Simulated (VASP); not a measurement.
# Si in VASP: notebook

Si is run at these levels: PBE; tasks: G0W0 quasiparticle levels.

Everything below comes from runs of VASP 6.6.1. Logs are shortened: lines on timing, memory, paths and dates and some standing lists are left out, and cuts for length are marked.

## (1) The cell of the first run

It takes space group Fd-3m (No. 227, cubic). Conventional cell: a = 5.444 Å, b = 5.444 Å, c = 5.444 Å, α = 90.00°, β = 90.00°, γ = 90.00°. Within 3.1 Å of Si (site symmetry -43m) lie 4 Si at 2.36 Å.

## (2) G0W0 quasiparticle levels, PBE

POSCAR

```
Si
1.0
    0.0000000000      2.7221188956      2.7221188956
    2.7221188956      0.0000000000      2.7221188956
    2.7221188956      2.7221188956      0.0000000000
Si
2
Direct
    0.0000000000      0.0000000000      0.0000000000
    0.2500000000      0.2500000000      0.2500000000
```

INCAR.step1

```
PREC     = Accurate       # precision mode
ENCUT    = 500            # plane-wave cutoff, eV
EDIFF    = 1E-8           # SCF threshold, eV
ISMEAR   = 0              # smearing method
SIGMA    = 0.01           # smearing width, eV
LREAL    = F              # projectors in reciprocal space
LASPH    = T              # aspherical terms in the spheres
NELM     = 60             # most SCF steps
ALGO     = Normal         # electronic algorithm
LWAVE    = T              # write WAVECAR
LCHARG   = F              # write CHGCAR
GGA      = PE             # functional
```

INCAR.step2

```
PREC     = Accurate       # precision mode
ENCUT    = 500            # plane-wave cutoff, eV
EDIFF    = 1E-8           # SCF threshold, eV
ISMEAR   = 0              # smearing method
SIGMA    = 0.01           # smearing width, eV
LREAL    = F              # projectors in reciprocal space
LASPH    = T              # aspherical terms in the spheres
NELM     = 1              # most SCF steps
ALGO     = Exact          # electronic algorithm
LWAVE    = T              # write WAVECAR
LCHARG   = F              # write CHGCAR
GGA      = PE             # functional
NBANDS   = 172            # bands
LOPTICS  = T              # frequency-dependent dielectric function
ISTART   = 1
```

INCAR.step3

```
PREC     = Accurate       # precision mode
ENCUT    = 500            # plane-wave cutoff, eV
EDIFF    = 1E-8           # SCF threshold, eV
ISMEAR   = 0              # smearing method
SIGMA    = 0.01           # smearing width, eV
LREAL    = F              # projectors in reciprocal space
LASPH    = T              # aspherical terms in the spheres
ALGO     = EVGW0          # electronic algorithm
LWAVE    = F              # write WAVECAR
LCHARG   = F              # write CHGCAR
GGA      = PE             # functional
NELMGW   = 1            
NBANDS   = 172            # bands
ENCUTGW  = 150.0          # cutoff of the response function
NOMEGA   = 96             # frequency points
PRECFOCK = Fast         
ISTART   = 1            
NBANDSGW = 12           
OMEGAMAX = 20
```

KPOINTS

```
regular mesh
0
Gamma
  4 4 4
```

Potentials or basis: VASP PAW PBE potentials, release 64 (Si_GW).

Run with:

```sh
$ cat potpaw_PBE.64/Si_GW/POTCAR > POTCAR
$ cp INCAR.step1 INCAR
$ mpirun -np 1 vasp_std > vasp.out
$ cp INCAR.step2 INCAR
$ mpirun -np 1 vasp_std > vasp.out
$ cp INCAR.step3 INCAR
$ mpirun -np 1 vasp_std > vasp.out
```

OUTCAR:

```text
PREC = Accurate
   ENCUT = 500
   EDIFF = 1E-8
   ISMEAR = 0
   LREAL = F
   LASPH = T
   GGA = PE
   NELMGW = 1
   ENCUTGW = 150.0
   PRECFOCK = Fast
   ISTART = 1

 ion  position               nearest neighbor table
   1  0.000  0.000  0.000-   2 2.36   2 2.36   2 2.36   2 2.36
   2  0.250  0.250  0.250-   1 2.36   1 2.36   1 2.36   1 2.36

  LATTYP: Found a face centered cubic cell.
 ALAT       =     5.4442377912

  Lattice vectors:

 A1 = (   0.0000000000,   2.7221188956,   2.7221188956)
 A2 = (   2.7221188956,   0.0000000000,   2.7221188956)
 A3 = (   2.7221188956,   2.7221188956,   0.0000000000)

Analysis of symmetry for initial positions (statically):
=====================================================================
 Subroutine PRICEL returns:
 Original cell was already a primitive cell.

 Routine SETGRP: Setting up the symmetry group for a
 face centered cubic supercell.

 Subroutine GETGRP returns: Found 48 space group operations
 (whereof 24 operations were pure point group operations)
 out of a pool of 48 trial point group operations.

The static configuration has the point symmetry T_d .
 The point group associated with its full space group is O_h .

Analysis of symmetry for dynamics (positions and initial velocities):
=====================================================================
 Subroutine PRICEL returns:
 Original cell was already a primitive cell.

 Routine SETGRP: Setting up the symmetry group for a
 face centered cubic supercell.

 Subroutine GETGRP returns: Found 48 space group operations
 (whereof 24 operations were pure point group operations)
 out of a pool of 48 trial point group operations.

The dynamic configuration has the point symmetry T_d .
 The point group associated with its full space group is O_h .

 Subroutine INISYM returns: Found 48 space group operations
 (whereof 24 operations are pure point group operations),
[... 72 lines left out ...]
   ICHARG =      0    charge: 1-file 2-atom 10-const
   ISPIN  =      1    spin polarized calculation?
   LNONCOLLINEAR =      F non collinear calculations
   LSORBIT =      F    spin-orbit coupling
   LASPH  =      T    aspherical Exc in radial PAW
   ENCUT  =  500.0 eV  36.75 Ry    6.06 a.u.   7.02  7.02  7.02*2*pi/ulx,y,z
   NELM   =     60;   NELMIN=  2; NELMDL=  0     # of ELM steps
   EDIFF  = 0.1E-07   stopping-criterion for ELM
   LREAL  =      F    real-space projection
   EDIFFG = 0.1E-06   stopping-criterion for IOM
   NSW    =      0    number of steps for IOM
   IBRION =     -1    ionic relax: 0-MD 1-quasi-New 2-CG
   NFREE  =      0    steps in history (QN), initial steepest desc. (CG)
   ISIF   =      0    stress and relaxation
   ISYM   =      3    0-nonsym 1-usesym 2-fastsym
   POTIM  = 0.5000    time-step for ionic-motion
   TEBEG  =    0.0;   TEEND  =   0.0 temperature during run
   PSTRESS=    0.0 pullay stress
   NELECT =       8.0000    total number of electrons
   NUPDOWN=      -1.0000    fix difference up-down
   EMIN   =  10.00;   EMAX   =-10.00  energy-range for DOS
   EFERMI =   0.00;   METHOD = LEGACY
   ISMEAR =     0;   SIGMA  =   0.01  broadening in eV -4-tet -1-fermi 0-gaus
   EFERMI_NEDOS =   21; number of points for ismear=-14 and -15
   IALGO  =     38    algorithm
   IMIX   =      4    mixing-type and parameters
     AMIX     =   0.40;   BMIX     =  1.00
     AMIX_MAG =   1.60;   BMIX_MAG =  1.00
  volume/ion in A,a.u.               =      20.17       136.12
  Fermi-wavevector in a.u.,A,eV,Ry     =   0.954672  1.804069 12.400344  0.911400
  Thomas-Fermi vector in A             =   2.083440
   LORBIT       =      0    0 simple, 1 ext, 2 COOP (PROOUT), +10 PAW based schemes
   GGA     = PE    functional components
   LHFCALC =     T    Hartree Fock is set to
   PRECFOCK=fast      Normal, Fast or Accurate (Low or Medium for compatibility)
   ENCUT4O =  -1.0   cutoff for four orbital integrals eV
   NKREDX  =     1    reduce k-point grid by
   NKREDY  =     1    reduce k-point grid by
   NKREDZ  =     1    reduce k-point grid by
   AEXX    =    1.0000 exact exchange contribution
   HFSCREEN=    0.0000 screening length (either q_TF or 0.3 A-1)
   HFSCREENC=   0.0000 screening length for correlation (either q_TF or 0.3 A-1)
   ENCUTFOCK=  -1.0 apply spherical cutoff to Coloumb kernel
   IVDW    =     0    specifies the selected vdW correction
   LEPSILON=     F    determine dielectric tensor
   LRPA    =     F    only Hartree local field effects (RPA)
   LRPAFORCE           =     F    calculate RPA forces
   ENCUTGW             = 150.0    cutoff for response function in eV
   ENCUTGWSOFT         = 120.0    soft cutoff for Coulomb kernel in GW response function in eV
   ENCUTLF             =  -1.0    cutoff for local field effects
   NELMGW              =     1    number of iterations in solving QP/BSE equation
   NELMHF              =     1    number of iterations in the inner HF iteration
   NKREDLFX            =     1    NKREDLFY  =   1   NKREDLFZ  =   1
 non-spin polarized calculation
 Gauss-broadening in eV      SIGMA  =   0.01
  energy-cutoff  :      500.00
  volume of cell :       40.34
 maximum number of plane-waves:      1036
  NGX = 16; NGY = 16; NGZ = 16
   NGX = 13   NGY = 13   NGZ = 13
 maximum number of plane-waves:       176

 QP shifts <psi_nk| G(iteration)W_0 |psi_nk>: iteration 1
 for sc-GW calculations column KS-energies equals QP-energies in previous step
 and V_xc(KS)=  KS-energies - (<T + V_ion + V_H > + <T+V_H+V_ion>^1  + <V_x>^1)

 k-point   1 :       0.0000    0.0000    0.0000
  band No.  KS-energies  QP-energies   sigma(KS)   V_xc(KS)     V^pw_x(r,r')   Z            occupation Imag(sigma)

      1      -6.4855      -6.9392     -11.1040     -10.4400     -17.4657       0.6833       2.0000       1.1510
      2       5.4339       4.8933     -12.1102     -11.4007     -13.0141       0.7619       2.0000       0.0248
      3       5.4339       4.8933     -12.1102     -11.4007     -13.0141       0.7619       2.0000       0.0248
      4       5.4339       4.8933     -12.1102     -11.4007     -13.0141       0.7619       2.0000       0.0248
      5       7.9750       8.0747      -9.9516     -10.0839      -5.5639       0.7533       0.0000      -0.0693
      6       7.9750       8.0747      -9.9516     -10.0839      -5.5639       0.7533       0.0000      -0.0693
      7       7.9750       8.0747      -9.9516     -10.0839      -5.5639       0.7533       0.0000      -0.0693
      8       8.7111       8.9259     -10.7585     -11.0471      -5.8606       0.7442       0.0000      -0.0868
      9      13.1330      13.2830      -9.7877      -9.9885      -4.1855       0.7470       0.0000      -0.2161
     10      13.1330      13.2830      -9.7877      -9.9885      -4.1855       0.7470       0.0000      -0.2161
     11      13.3599      13.0970      -8.0473      -7.7047      -2.5874       0.7674       0.0000      -0.2807
     12      16.6356      16.3959      -8.6221      -8.3072      -2.2325       0.7614       0.0000      -0.5919
[... 100 lines left out ...]
      1      -2.2043      -2.6702     -11.6605     -10.9796     -16.0619       0.6842       2.0000       0.4670
      2      -2.2043      -2.6702     -11.6605     -10.9796     -16.0619       0.6842       2.0000       0.4670
      3       1.5999       1.0165     -10.8015     -10.0058     -12.9020       0.7332       2.0000       0.0891
      4       1.5999       1.0165     -10.8015     -10.0058     -12.9020       0.7332       2.0000       0.0891
      5       9.6948       9.6547      -9.6174      -9.5642      -4.8825       0.7544       0.0000      -0.1016
      6       9.6948       9.6547      -9.6174      -9.5642      -4.8825       0.7544       0.0000      -0.1016
      7      10.3947      10.5017      -9.9628     -10.1064      -4.6787       0.7450       0.0000      -0.1472
      8      10.3947      10.5017      -9.9628     -10.1064      -4.6787       0.7450       0.0000      -0.1472
      9      15.9580      16.0112     -10.6175     -10.6908      -3.8805       0.7262       0.0000      -0.5422
     10      15.9580      16.0112     -10.6175     -10.6908      -3.8805       0.7262       0.0000      -0.5422
     11      18.3977      18.4594     -10.3404     -10.4240      -3.3861       0.7381       0.0000      -0.7361
     12      18.3977      18.4594     -10.3404     -10.4240      -3.3861       0.7381       0.0000      -0.7361
```

Wall time 2.2 min (1 thread of Intel Xeon Platinum 8488C (Sapphire Rapids), shared host); peak memory 0.42 GiB.

Results:

| Quantity | Value |
| --- | --- |
| Quasiparticle gap | 1.21 eV |
| Least direct quasiparticle gap | 3.18 eV |
| Band gap of the starting levels on the mesh | 0.71 eV |
| Least direct gap of the starting levels on the mesh | 2.54 eV |

Caveat: the k points lie up to 0.50 Å⁻¹ apart; screening cutoff and mesh are small and nothing is extrapolated, so the quasiparticle values aren't converged.

## (3) G0W0 quasiparticle levels, PBE

This run uses another cell than the first one, of 19.54 Å³/atom.

POSCAR

```
Si
1.0
    0.0520705001      2.7197470178      2.7197470178
    2.7197470178      0.0520705001      2.7197470178
    2.7197470178      2.7197470178      0.0520705001
Si
2
Direct
    0.0012620269      0.0012620269      0.0012620269
    0.2487379731      0.2487379731      0.2487379731
```

INCAR.step1

```
SYSTEM = Si
PREC = Accurate ; ENCUT = 500
EDIFF = 1E-8 ; ISMEAR = 0
SIGMA = 0.01 ; LREAL = .FALSE.
LASPH = .TRUE. ; NELM = 100
ALGO = Normal ; LWAVE = .TRUE.
LCHARG = .FALSE. ; GGA = PE
```

INCAR.step2

```
SYSTEM = Si
PREC = Accurate ; ENCUT = 500
EDIFF = 1E-8 ; ISMEAR = 0
SIGMA = 0.01 ; LREAL = .FALSE.
LASPH = .TRUE. ; NELM = 1
ALGO = Exact ; LWAVE = .TRUE.
LCHARG = .FALSE. ; GGA = PE
NBANDS = 167 ; LOPTICS = .TRUE.
ISTART = 1
```

INCAR.step3

```
SYSTEM = Si
PREC = Accurate ; ENCUT = 500
EDIFF = 1E-8 ; ISMEAR = 0
SIGMA = 0.01 ; LREAL = .FALSE.
LASPH = .TRUE. ; ALGO = EVGW0
LWAVE = .FALSE. ; LCHARG = .FALSE.
GGA = PE ; NELMGW = 1
NBANDS = 167 ; ENCUTGW = 150.0
NOMEGA = 96 ; PRECFOCK = Fast
ISTART = 1 ; NBANDSGW = 12
OMEGAMAX = 30
```

KPOINTS

```
regular mesh
0
G
  4 4 4
  0 0 0
```

Potentials or basis: VASP PAW PBE potentials, release 64 (Si_GW).

Run with:

```sh
$ cat potpaw_PBE.64/Si_GW/POTCAR > POTCAR
$ cp INCAR.step1 INCAR
$ mpirun -np 1 vasp_std > vasp.out
$ cp INCAR.step2 INCAR
$ mpirun -np 1 vasp_std > vasp.out
$ cp INCAR.step3 INCAR
$ mpirun -np 1 vasp_std > vasp.out
```

OUTCAR:

```text
SYSTEM = Si
   PREC = Accurate
   ENCUT = 500
   EDIFF = 1E-8
   ISMEAR = 0
   LREAL = .FALSE.
   LASPH = .TRUE.
   GGA = PE
   NELMGW = 1
   ENCUTGW = 150.0
   PRECFOCK = Fast
   ISTART = 1

 ion  position               nearest neighbor table
   1  0.001  0.001  0.001-   2 2.33   2 2.33   2 2.33   2 2.35
   2  0.249  0.249  0.249-   1 2.33   1 2.33   1 2.33   1 2.35

  LATTYP: Found a trigonal (rhomboedric) cell.
 ALAT       =     3.8466555628
 COS(alpha) =     0.5190502194

  Lattice vectors:

 A1 = (   0.0520705001,   2.7197470178,   2.7197470178)
 A2 = (   2.7197470178,   0.0520705001,   2.7197470178)
 A3 = (   2.7197470178,   2.7197470178,   0.0520705001)

Analysis of symmetry for initial positions (statically):
[... 156 lines left out ...]
   ENCUTGWSOFT         = 120.0    soft cutoff for Coulomb kernel in GW response function in eV
   ENCUTLF             =  -1.0    cutoff for local field effects
   NELMGW              =     1    number of iterations in solving QP/BSE equation
   NELMHF              =     1    number of iterations in the inner HF iteration
   NKREDLFX            =     1    NKREDLFY  =   1   NKREDLFZ  =   1
 non-spin polarized calculation
 Gauss-broadening in eV      SIGMA  =   0.01
  energy-cutoff  :      500.00
  volume of cell :       39.08
 maximum number of plane-waves:      1002
  NGX = 16; NGY = 16; NGZ = 16
   NGX = 13   NGY = 13   NGZ = 13
 maximum number of plane-waves:       169

 QP shifts <psi_nk| G(iteration)W_0 |psi_nk>: iteration 1
 for sc-GW calculations column KS-energies equals QP-energies in previous step
 and V_xc(KS)=  KS-energies - (<T + V_ion + V_H > + <T+V_H+V_ion>^1  + <V_x>^1)

 k-point   1 :       0.0000    0.0000    0.0000
  band No.  KS-energies  QP-energies   sigma(KS)   V_xc(KS)     V^pw_x(r,r')   Z            occupation Imag(sigma)

      1      -6.3931      -6.8883     -11.2319     -10.5040     -17.5988       0.6804       2.0000       1.2593
      2       5.5530       5.0147     -12.1210     -11.4129     -13.0603       0.7603       2.0000       0.0461
      3       5.8476       5.3118     -12.2241     -11.5201     -13.1343       0.7610       2.0000       0.0449
      4       5.8476       5.3118     -12.2241     -11.5201     -13.1343       0.7610       2.0000       0.0449
      5       7.9993       8.1117     -10.0261     -10.1743      -5.7079       0.7584       0.0000      -0.0978
      6       8.4146       8.5275     -10.0312     -10.1806      -5.6080       0.7554       0.0000      -0.1053
      7       8.4146       8.5275     -10.0312     -10.1806      -5.6080       0.7554       0.0000      -0.1053
      8       9.4790       9.7068     -10.7237     -11.0277      -5.7155       0.7495       0.0000      -0.1338
      9      13.4693      13.6468      -9.8568     -10.0941      -4.2522       0.7476       0.0000      -0.2605
     10      13.4693      13.6468      -9.8568     -10.0941      -4.2522       0.7476       0.0000      -0.2605
     11      13.8090      13.5715      -8.1541      -7.8462      -2.6512       0.7717       0.0000      -0.3304
     12      17.0471      16.8944      -8.6248      -8.4249      -2.2771       0.7642       0.0000      -0.6833
[... 180 lines left out ...]
      1      -4.1411      -4.6552     -11.6530     -10.9183     -17.0439       0.6997       2.0000       0.8895
      2      -1.4082      -1.9457     -10.9638     -10.1941     -14.8973       0.6984       2.0000       0.4289
      3       4.6933       4.1294     -11.9994     -11.2491     -13.3274       0.7516       2.0000       0.0582
      4       4.6933       4.1294     -11.9994     -11.2491     -13.3274       0.7516       2.0000       0.0582
      5       7.6630       7.7532     -10.1019     -10.2198      -5.7635       0.7649       0.0000      -0.0924
      6       9.1930       9.2984      -9.6626      -9.8016      -5.0081       0.7587       0.0000      -0.1221
      7       9.1930       9.2984      -9.6626      -9.8016      -5.0081       0.7587       0.0000      -0.1221
      8      13.7097      13.4838      -8.1626      -7.8646      -2.4006       0.7579       0.0000      -0.3489
      9      16.2085      16.2728     -10.1435     -10.2304      -3.6716       0.7387       0.0000      -0.5813
     10      16.2085      16.2728     -10.1435     -10.2304      -3.6716       0.7387       0.0000      -0.5813
     11      17.0614      17.1174     -10.0959     -10.1718      -3.4122       0.7387       0.0000      -0.6728
     12      17.0614      17.1174     -10.0959     -10.1718      -3.4122       0.7387       0.0000      -0.6728
```

OUTCAR.step2:

```text
SYSTEM = Si
   PREC = Accurate
   ENCUT = 500
   EDIFF = 1E-8
[... 792 lines left out ...]
  --------------------------------------------------------------------------------------------------------------
     0.00000    24.13073    24.13073    24.13073     0.07357     0.07357     0.07357
     1.83724    35.57612    35.57612    35.57612     0.42025     0.42025     0.42025
     3.67448    -0.92285    -0.92285    -0.92285    -2.63844    -2.63844    -2.63844
     5.51172   -14.50080   -14.50080   -14.50080     0.10745     0.10745     0.10745
     7.34896    -2.39971    -2.39971    -2.39971    -0.02186    -0.02186    -0.02186
     9.18620    -3.35297    -3.35297    -3.35297     0.04051     0.04051     0.04051
[... 92 lines left out ...]
   180.04944     0.98876     0.98876     0.98876     0.00006     0.00006     0.00006
   181.88668     0.98900     0.98900     0.98900     0.00006     0.00006     0.00006
```

Run time: 3.3 min. Hardware: 1 thread of Intel Xeon 8259CL, shared host; peak memory 0.45 GiB.

What came out:

```
Quasiparticle gap                                   : 0.90 eV
Least direct quasiparticle gap                      : 2.80 eV
Band gap of the starting levels on the mesh         : 0.40 eV
Least direct gap of the starting levels on the mesh : 2.15 eV
```

Caveat: the k points lie up to 0.51 Å⁻¹ apart; screening cutoff and mesh are small and nothing is extrapolated, so the quasiparticle values aren't converged.

Checking the settings:

The output of one of the VASP runs behind these results (Si, GW on PBE, 4×4×4 mesh) holds a warning:

```
Automatic setting of frequency mesh for GW failed. Frequency mesh
properly not suitable for determining QP energies. Consider
increasing number of kpoints.
```

The frequency grid, with NOMEGA = 96 and OMEGAMAX = 30, is too coarse for a Kohn–Sham gap of 0.40 eV. The warning speaks of k-points, but it appears when OMEGAMAX/NOMEGA is more than about half the Kohn–Sham gap, and a denser frequency grid ends it on the same k mesh.

The run was repeated with this line in the INCAR, all else as before:

```
NOMEGA = 192
```

The warning no longer appears. A third run, with NOMEGA = 288, tests whether that is enough.

|  | first run | second run | third run |
| --- | --- | --- | --- |
| quasiparticle gap (eV) | 0.90 | 0.89 | 0.89 |
| least direct quasiparticle gap (eV) | 2.80 | 2.79 | 2.78 |

Here the coarse grid did little harm: the three values of the gap lie within 0.01 eV, and those of the direct gap within 0.02 eV. That could only be known by checking. The k mesh, the bands and the response cutoff are unchanged, so this says nothing about their convergence.

All runs used VASP 6.6.1, the later ones in a build with local bug fixes that don't change this comparison. The second took 194 s on one core of an Intel Xeon 6975P-C, on a shared host.
